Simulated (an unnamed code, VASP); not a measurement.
# BAs: VASP beside the unnamed code, part 2 of 3

Aim: how closely do two programs agree when they are given the same cell, functional and k mesh? The cell is taken from a series of runs on this material, whose earlier steps may have relaxed, scaled, displaced or heated it; both programs get it as it stands.

VASP 6.6.1 and the unnamed code.

So far: Starting point; VASP: zone-centre phonons, PBE, pair 1.

## 3. The unnamed code: zone-centre phonons, PBE, pair 1

Level of this step: the unnamed code beside VASP: Kohn-Sham DFT, plane waves, PBE (unnamed code).

The unnamed code runs on its PAW soft_1 files.

The same cell, functional and mesh now go to the unnamed code, which takes its cutoff from its data sets.

input.yaml

```yaml
crystal:
  lattice:
    - [3.3844683208, 0.0, 0.0]
    - [-1.6922341604, 2.8724148333, 0.0]
    - [0.0, 0.0, 23.8]
  atoms:
    - { symbol: B, position: [0.3323876468, 0.6647752936, 0.4201680672] }
    - { symbol: As, position: [0.6676123532, 0.3352247064, 0.4201680672] }
  periodic: [true, true, false]
kpoints:
  mp_grid: { grid: [9, 9, 1] }
hamiltonian:
  xc: pbe
  pseudopotentials: { kind: paw, paw: { folder: soft_1 } }
scf:
  occupations: { method: fixed }
output:
  eigenvalues: true
phonons:
  method: dfpt
```

Started as:

```console
> dft run input.yaml --threads 4 --pin off --max-ram 16384MiB --backend cpu --events-out ev --progress --plain --runs-dir out
```

Numbers of over 12 decimals in the logs are rounded to 6 here.

Output:

```text
Warning: crystal.symmetry: narrowed to the stabiliser of the run's FFT grids — unitary ops 4 → 2. A phonons.method: dfpt run fills in the rows of the dynamical matrix that it does not solve by its symmetry operations, which is exact only for operations that map its FFT grids onto themselves: filled in by any other, the frequencies could depend on the order in which like atoms are typed, or, by more than the grids' own error, on where the crystal sits among the grids' points. Excluded: 2 operations. The run can therefore solve more perturbations, solve them on more k-points, or both, and cost more. [rest of the remark cut]
Engine: dft, aarch64-unknown-linux-gnu
Pseudopotentials: kind: paw
Pseudopotential: B, paw, valence charge 3, recommended cutoff 420 eV (normal), soft_1/B.paw
Pseudopotential: As, paw, valence charge 15, recommended cutoff 420 eV (normal), soft_1/As.paw
Functional definition: PBE
  parameter kappa = 0.804
  parameter beta = 0.066725
  exchange = pbe_x(kappa = kappa, mu = beta*pi^2/3)
  correlation = pbe_c(beta = beta)
Crystal: 2 atoms, lattice volume = 231.374 Å³
Basis set: ecut = 420 eV, 4575 PW (Γ), exchange–correlation on 48×48×320 points (8 copies of the dense FFT grid, shifted against one another)
Bands: 13, of which v1, the nominal top of the filled ones, is band 9 counted from 1 (8 counted from 0)
Symmetry: 4 space group operations
k-points: 25 of 81 (irreducible under 2 space group operations, time reversal used)
Non-local potential: B, projectors of the file, l = 0: 2, l = 1: 2, l = 2: 1
Non-local potential: As, projectors of the file, l = 0: 2, l = 1: 2, l = 2: 3, l = 3: 1
PAW form: soft (Blöchl's): semilocal exchange-correlation on the pseudo side does not see the compensation charge
PAW one-centre angular grid: B, 110 points (default); XC on 64 Gauss nodes
PAW one-centre angular grid: As, 590 points (default); XC on 64 Gauss nodes
Initial density: superposition of atomic densities (neutral atoms: chi_scale 0, normalization atom)
Initial wavefunctions: pseudopotential atomic-orbital guess
Functional: x = pbe(κ = 0.804, μ = 0.219515), c = pbe(β = 0.066725)
SCF iter   1: F=—  HF=-5012.057469 eV  |F-HF|=—  |Δ(HF+E_count)|=         —  Δρ=2.78e-2  dr2=2.56e0  ethr=3.10e-3  ⟨swp⟩=5.8  Hψ=1929  notcnv=0  defer=40
preconditioner: auto → none  [insulator: Δε(μ)=0.277 eV  Ē_g=11.740 eV  n_scr=12 (ndim 8)  ℏωp=6.9 eV  f_vac=0.792  ε∞_Penn≈1.3]
SCF iter   2: F=—  HF=-5011.443574 eV  |F-HF|=—  |Δ(HF+E_count)|=   6.14e-1  Δρ=1.30e-2  dr2=4.38e-1  ethr=3.10e-3  ⟨swp⟩=4.2  Hψ=870  notcnv=0  defer=44
SCF iter   3: F=—  HF=-5011.337286 eV  |F-HF|=—  |Δ(HF+E_count)|=   1.06e-1  Δρ=5.16e-3  dr2=3.70e-2  ethr=2.43e-3  ⟨swp⟩=2.5  Hψ=635  notcnv=0  defer=47
SCF iter   4: F=—  HF=-5011.332413 eV  |F-HF|=—  |Δ(HF+E_count)|=   4.87e-3  Δρ=1.17e-3  dr2=1.99e-3  ethr=2.05e-4  ⟨swp⟩=3.5  Hψ=640  notcnv=0  defer=48
SCF iter   5: F=—  HF=-5011.332280 eV  |F-HF|=—  |Δ(HF+E_count)|=   1.33e-4  Δρ=2.04e-4  dr2=6.22e-5  ethr=1.11e-5  ⟨swp⟩=3.7  Hψ=755  notcnv=0  defer=49
SCF iter   6: F=—  HF=-5011.332296 eV  |F-HF|=—  |Δ(HF+E_count)|=   1.56e-5  Δρ=3.30e-5  dr2=1.26e-6  ethr=3.46e-7  ⟨swp⟩=2.8  Hψ=540  notcnv=0  defer=49
SCF iter   7: F=—  HF=-5011.332289 eV  |F-HF|=—  |Δ(HF+E_count)|=   6.93e-6  Δρ=6.73e-6  dr2=1.27e-7  ethr=6.98e-9  ⟨swp⟩=3.0  Hψ=593  notcnv=0  defer=48
SCF iter   8: F=—  HF=-5011.332289 eV  |F-HF|=—  |Δ(HF+E_count)|=   2.41e-8  Δρ=4.84e-7  dr2=4.30e-10  ethr=7.05e-10  ⟨swp⟩=3.0  Hψ=479  notcnv=0  defer=48
SCF iter   9: F=-5011.332289 eV  HF=-5011.332289 eV  |F-HF|=1.64e-11  |Δ(HF+E_count)|=  1.77e-10  Δρ=7.32e-8  dr2=6.44e-12  ethr=1.00e-12  ⟨swp⟩=18.2  Hψ=3324  notcnv=0
SCF 1 converged in 9 iterations: F = -5011.332289 eV  dr2 = 6.44e-12
  greatest PAW one-centre occupation: 0.999 electrons in one spin orbital (limit 2), on the As atom at site 1 (counted from 0), in its partial waves of l = 2
DFPT response loops at Γ: preconditioner auto → none (the input reference at scf.mixing.eps_inf says where Resta's filter doesn't serve); β = 0.50; Broyden in place of MSR1
SCF converged after 9 iterations
Free energy (F): -5011.332289 eV
Harris-Foulkes:  -5011.332289 eV  (|F-HF|=1.64e-11)
Internal energy: -5011.332289 eV  (E = F + TS)
E sigma→0 (E₀):  -5011.332289 eV
Fermi energy:    -4.863242 eV
--- Per-component energies (eV) ---
  E_band       = -491.541904
  E_kinetic    = 145.272211
  E_local      = -18237.769098  (includes V_loc(G=0)·N_el)
  E_nonlocal   = -384.073181
  E_hartree    = 9105.770566
  E_xc         = -102.082278
  E_vxc        = -110.801624  (∫ρ·V_xc dr)
  E_paw        = -2092.176598  (= ΣΔE_a)
  E_vpaw       = -115.711307  (= ΣTr[D̂ρ^β])
  E_aug_tail   = 0.000000  (compensation charges beyond the density's cutoff)
  E_ewald      = 6553.726090
  E_smearing   = -0.000000  (= −TS)
  E_closure    = -0.000000  (closes the sum)
  Σ components = -5011.332289   (vs F -5011.332289, Δ=0.00e0)
--- Band table (eV; the first three rows and the last of 25) ---
  k-point 0: bands = [... 5 lower, -18.8403, -8.9055, -6.4770, -6.2634, -1.2780 (-1.2782°), -0.7965 (-0.7966°), -0.2629, -0.0025]
  k-point 1: bands = [... 5 lower, -18.6615, -8.7035, -7.3048, -6.8565, -1.0784 (-1.0785°), -0.9065 (-0.9066°), -0.0455, 0.6974]
  k-point 2: bands = [... 5 lower, -18.1358, -9.3360, -8.1082, -7.6066, -1.5854, -0.3951 (-0.3952°), 0.3873, 0.7237]
  k-point 24: bands = [... 5 lower, -16.9603, -11.6762, -9.6317, -6.7021, -2.0863, 0.7319 (0.7319°), 1.2778, 2.0730]
  ° read free of the cell's end (the report's vacuum.weakly_bound_levels)
--- Phonons (Γ-DFPT): 6 representative perturbations + reference, on 25 of 81 k-points (Σ response iterations 23) ---
  ASR residual: 6.855e-5 → 0.000e0 eV/Å²; symmetrization residual: 2.336e-6 eV/Å²
  The last average, over the group as it would stand without the narrowing to the FFT grids, took up to 4.631e-7 eV/Å² of the zone centre's force constants
  ASR residual per site (eV/Å²): 6.73e-5 6.85e-5
  Γ frequencies (cm⁻¹): 0.00 0.00 0.00 176.51 831.82 842.22
  non-analytic LO–TO correction: not included (Born effective charges unavailable; polar crystals: no LO–TO splitting at Γ)
```

The job ended after 11 s (4 threads of Arm Neoverse V2, shared host; peak memory 0.7 GiB).

## 4. Differences

Known differences besides the potentials themselves: fixed occupations in the unnamed code, narrow Gaussian smearing in VASP; the unnamed code cuts the interaction across the vacuum, VASP repeats the sheet with a dipole correction (LDIPOL); the data sets hold 18 valence electrons in the unnamed code (on its PAW soft_1 files) and 8 in VASP; the cutoff is 420 eV in the unnamed code and 500 eV in VASP. Total energies have different zeros and are not compared.

Both answers:

| quantity | unnamed code | VASP | difference |
| --- | --- | --- | --- |
| frequency 1 of the sorted lists (cm⁻¹) | 0.0 | -230.8 | +230.8 |

That frequency is where the two lists differ most. Here are all the zone-centre modes by rising frequency (cm⁻¹; imaginary ones negative). Three are rigid translations and should lie at zero:

| program | modes |
| --- | --- |
| unnamed code | 0.0, 0.0, 0.0, 176.5, 831.8, 842.2 |
| VASP | -230.8, -0.1, 0.0, 161.9, 840.2, 850.6 |

Not compared: the zone-centre modes one by one (VASP has an acoustic mode far from zero). Where the cell holds vacuum, a pressure given here is an average over it and none of the material.

## 5. The unnamed code: zone-centre phonons, PBE, pair 2

Second derivatives magnify differences that forces hide, and they need a tight electronic threshold.

The cell is taken from a series of runs on this material, whose earlier steps may have relaxed, scaled, displaced or heated it; both programs get it as it stands.

input.yaml, the sections that differ from step 3:

```yaml
crystal:
  lattice:
    - [3.3506236376, 0.0, 0.0]
    - [-1.6753118188, 2.9310355441, 0.0]
    - [0.0, 0.0, 23.8]
  atoms:
    - { symbol: B, position: [0.3337682654, 0.6675365307, 0.4201680672] }
    - { symbol: As, position: [0.6662317346, 0.3324634693, 0.4201680672] }
  periodic: [true, true, false]
# kpoints, hamiltonian, scf, output, phonons: as in step 3
```

Output:

```text
[...]
Crystal: 2 atoms, lattice volume = 233.735 Å³
Basis set: ecut = 420 eV, 4615 PW (Γ), exchange–correlation on 48×48×320 points (8 copies of the dense FFT grid, shifted against one another)
Bands: 13, of which v1, the nominal top of the filled ones, is band 9 counted from 1 (8 counted from 0)
Symmetry: 4 space group operations
[...]
k-point 24: bands = [... 5 lower, -16.8654, -11.7185, -9.6352, -6.6315, -2.1454, 0.3922, 1.2607, 1.9867]
  ° read free of the cell's end (the report's vacuum.weakly_bound_levels)
[...]
ASR residual: 7.929e-5 → 0.000e0 eV/Å²; symmetrization residual: 1.680e-6 eV/Å²
[...]
ASR residual per site (eV/Å²): 7.93e-5 3.32e-5
  Γ frequencies (cm⁻¹): 0.00 0.00 0.00 181.61 818.55 823.65
[...]
[key lines of the parts left out:]
SCF converged after 10 iterations
Free energy (F): -5011.344374 eV
Fermi energy:    -4.885600 eV
```

Wall time 11 s (4 threads of Arm Neoverse V2, shared host); peak memory 0.69 GiB.

## 6. VASP: zone-centre phonons, PBE, pair 2

The same cell, functional and mesh now go to VASP, with its own data sets.

INCAR

```
SYSTEM = BAs
PREC = Accurate
ENCUT = 500
EDIFF = 1E-08
NELM = 120
ISMEAR = 0
SIGMA = 0.01
LREAL = .FALSE.
ALGO = Normal
GGA = PE
NBANDS = 10
LORBIT = 11
LWAVE = .FALSE.
LCHARG = .FALSE.
ISIF = 2
LDIPOL = .TRUE.
IDIPOL = 3
DIPOL = 0.5 0.5 0.42
LVHAR = .TRUE.
IBRION = 8
LASPH = .TRUE.
GGA_COMPAT = .FALSE.
EFERMI = MIDGAP
NELMDL = -8
KPAR = 2
```

POSCAR

```
BAs
1.0
    3.3506236376      0.0000000000      0.0000000000
   -1.6753118188      2.9310355441      0.0000000000
    0.0000000000      0.0000000000     23.8000000000
B As
1 1
Direct
    0.3337682654      0.6675365307      0.4201680672
    0.6662317346      0.3324634693      0.4201680672
```

KPOINTS

```
Automatic mesh
0
Gamma
9 9 1
0 0 0
```

PAW data sets: B and As (PBE family, release 64).

Started as:

```console
> mpirun -np 2 vasp_std
```

Output:

```text
[... set-up lines as in an earlier step ...]
 entering main loop
       N       E                     dE             d eps       ncg     rms          rms(c)
DAV:   1     0.514477252516E+02    0.51448E+02   -0.22875E+03   500   0.486E+02
DAV:   2    -0.629920839409E+01   -0.57747E+02   -0.50821E+02   738   0.892E+01
DAV:   3    -0.113056116561E+02   -0.50064E+01   -0.50001E+01   684   0.378E+01
DAV:   4    -0.113626262513E+02   -0.57015E-01   -0.56996E-01   816   0.456E+00
[...]
DAV:  25    -0.106359198454E+02   -0.61252E-07   -0.35378E-10   650   0.736E-05    0.154E-05
DAV:  26    -0.106359198582E+02   -0.12761E-07   -0.19045E-11   556   0.332E-05    0.850E-06
DAV:  27    -0.106359198615E+02   -0.33650E-08    0.36253E-11   566   0.174E-05
   1 F= -.10635920E+02 E0= -.10635920E+02  d E =0.000000E+00
 Linear response reoptimize wavefunctions to high precision
DAV:   1    -0.106359198612E+02    0.29934E-09    0.70534E-11   652   0.491E-06
DAV:   2    -0.106359198612E+02    0.40245E-10    0.74408E-11   712   0.672E-07
 Linear response DOF=           6
 Linear response progress:
[...]
RMM:  13    -0.396705283025E-01    0.24537E-07    0.23887E-09  1080   0.101E-05    0.136E-06
RMM:  14    -0.396705166788E-01    0.11624E-07   -0.90336E-09  1056   0.770E-06    0.503E-07
RMM:  15    -0.396705176711E-01   -0.99224E-09   -0.18741E-08  1059   0.627E-06    0.288E-07
 first order change of Fermi-energy   0.17264E-01
 force on displaced ion       2 direction 2 :  -0.000 -23.752   0.000
 Linear response progress:
  Degree of freedom:   6/  6
       N       E                     dE             d eps       ncg     rms          rms(c)
RMM:   1    -0.651835824295E-01   -0.65184E-01    0.17277E-02  1147   0.850E-01
RMM:   2    -0.654117615100E-01   -0.22818E-03   -0.63812E-04   945   0.141E-01    0.692E-02
RMM:   3    -0.647464778752E-01    0.66528E-03   -0.64294E-04   905   0.969E-02    0.365E-02
RMM:   4    -0.647260790616E-01    0.20399E-04   -0.23817E-04   983   0.578E-02    0.178E-02
[...]
RMM:  17    -0.652316758647E-01   -0.23274E-06    0.20282E-10  1030   0.912E-06    0.123E-06
RMM:  18    -0.652318015667E-01   -0.12570E-06    0.53275E-11   950   0.922E-06    0.392E-07
RMM:  19    -0.652318061557E-01   -0.45890E-08    0.57771E-11   947   0.459E-06    0.194E-07
 first order change of Fermi-energy   0.58269E-01
 force on displaced ion       2 direction 3 :  -0.000  -0.001  -5.922
 Linear response finished
```

From OUTCAR (step 6):

```text
  Total        0.9907959      0.4212378     -0.0050248      0.0000000      0.0000000      0.0000000
  in kB        6.7915839      2.8874481     -0.0344432      0.0000000      0.0000000      0.0000000
  external PRESSURE =       3.2148629 kB  Pullay stress =       0.0000000 kB

 POSITION                                       TOTAL-FORCE (eV/Angst)
 -----------------------------------------------------------------------------------
      0.00000      1.95657     10.00000         0.000000      0.002481      0.000000
      1.67531      0.97446     10.00000         0.000000     -0.002481      0.000000
 -----------------------------------------------------------------------------------
    total drift:                                0.000003      0.000066     -0.000001

[... 1 part as in an earlier step ...]

[... 1 further part left out ...]
```

## 7. Comparison

What differs besides the data sets and the points named for the pairs above, as far as they apply: the data sets hold 18 valence electrons in the unnamed code (on its PAW soft_1 files) and 8 in VASP. Total energies have different zeros and are not compared.

The two programs side by side:

```csv
quantity,unnamed code,VASP,difference
frequency 1 of the sorted lists (cm⁻¹),0.0,-226.5,+226.5
```

That frequency is where the two lists differ most. Here are all the zone-centre modes by rising frequency (cm⁻¹; imaginary ones negative). Three are rigid translations and should lie at zero:

```
program                                   modes
 unnamed     0.0, 0.0, 0.0, 181.6, 818.5, 823.6
   VASP  -226.5, -0.1, 0.0, 163.5, 826.7, 831.8
```

Not compared: the zone-centre modes one by one (VASP has an acoustic mode far from zero). Where the cell holds vacuum, a pressure given here is an average over it and none of the material.

## Rerun: the dipole correction in a response run

The input of VASP's phonon run in step 6 combines linear response (IBRION = 8) with the dipole correction (LDIPOL). VASP doesn't warn of that, but in this version the combination can spoil the modes that move atoms along the normal. The modes show it: a free slab can be moved in any direction at no cost, so three of them must be zero, yet only two lie within 10 cm⁻¹ of zero.

The rerun leaves the dipole correction out. Changes to INCAR:

```diff
-LDIPOL = .TRUE.
-IDIPOL = 3
-DIPOL = 0.5 0.5 0.42
-LVHAR = .TRUE.
```

The runs of the test:

| run | LDIPOL |
| --- | --- |
| first run | on |
| rerun | off |
| finite displacements | on |

The modes in cm⁻¹, with imaginary ones negative and each column sorted, so that a row need not be the same vibration throughout:

| no. | first run | rerun | finite displacements | unnamed code, unchanged |
| --- | --- | --- | --- | --- |
| 1 | -226.5 | -0.1 | 0.0 | 0.0 |
| 2 | -0.1 | 0.0 | 0.0 | 0.0 |
| 3 | 0.0 | 0.0 | 0.0 | 0.0 |
| 4 | 163.5 | 175.9 | 176.1 | 181.6 |
| 5 | 826.7 | 826.7 | 826.9 | 818.5 |
| 6 | 831.8 | 831.8 | 832.0 | 823.6 |

Finite displacements (IBRION = 6) are an independent check, and do work with the dipole correction. Row by row, the rerun and that check differ by at most 0.3 cm⁻¹. Differences are taken before rounding. The first run was on 2 MPI ranks of Intel Xeon Platinum 8375C at 2.90GHz (Ice Lake), shared host. The new runs used another build of VASP 6.6.1, on 2 MPI ranks of AMD EPYC (Zen 3) in a virtual machine, shared host.

Other runs of this study shared this setting, and were rerun too (modes are numbered from the lowest):

| run | quantity | first | rerun |
| --- | --- | --- | --- |
| PBE phonon run, first cell vector 3.384 Å | mode 1 (cm⁻¹) | -230.8 | -0.1 |
|  | mode 4 (cm⁻¹) | 161.9 | 170.1 |

Row by row, the first run and the rerun differ most at no. 1 (-226.5 against -0.1 cm⁻¹) and no. 4 (163.5 against 175.9 cm⁻¹). Row by row, the rerun and the unnamed code differ most at no. 6 (831.8 against 823.6 cm⁻¹). These values supersede the first ones. Other numbers and conclusions above still rest on the first settings, and may be off too.

(Part 2 of 3 ends here.)

[Lines on the potential files, build, host, timing and source positions are cut from VASP's logs without a mark.]

[Logs are printed without paths, hosts, clocks, repeated set-up lines and the standing remarks that a program may print on its own settings, such as how far it seeks lower states.]

[Hosts, paths, dates, database ids (printed as entryN), source tags and the programs' standing remarks are cut or masked in the printed files.]

[VASP runs that did not converge can be left out without a line of their own.]
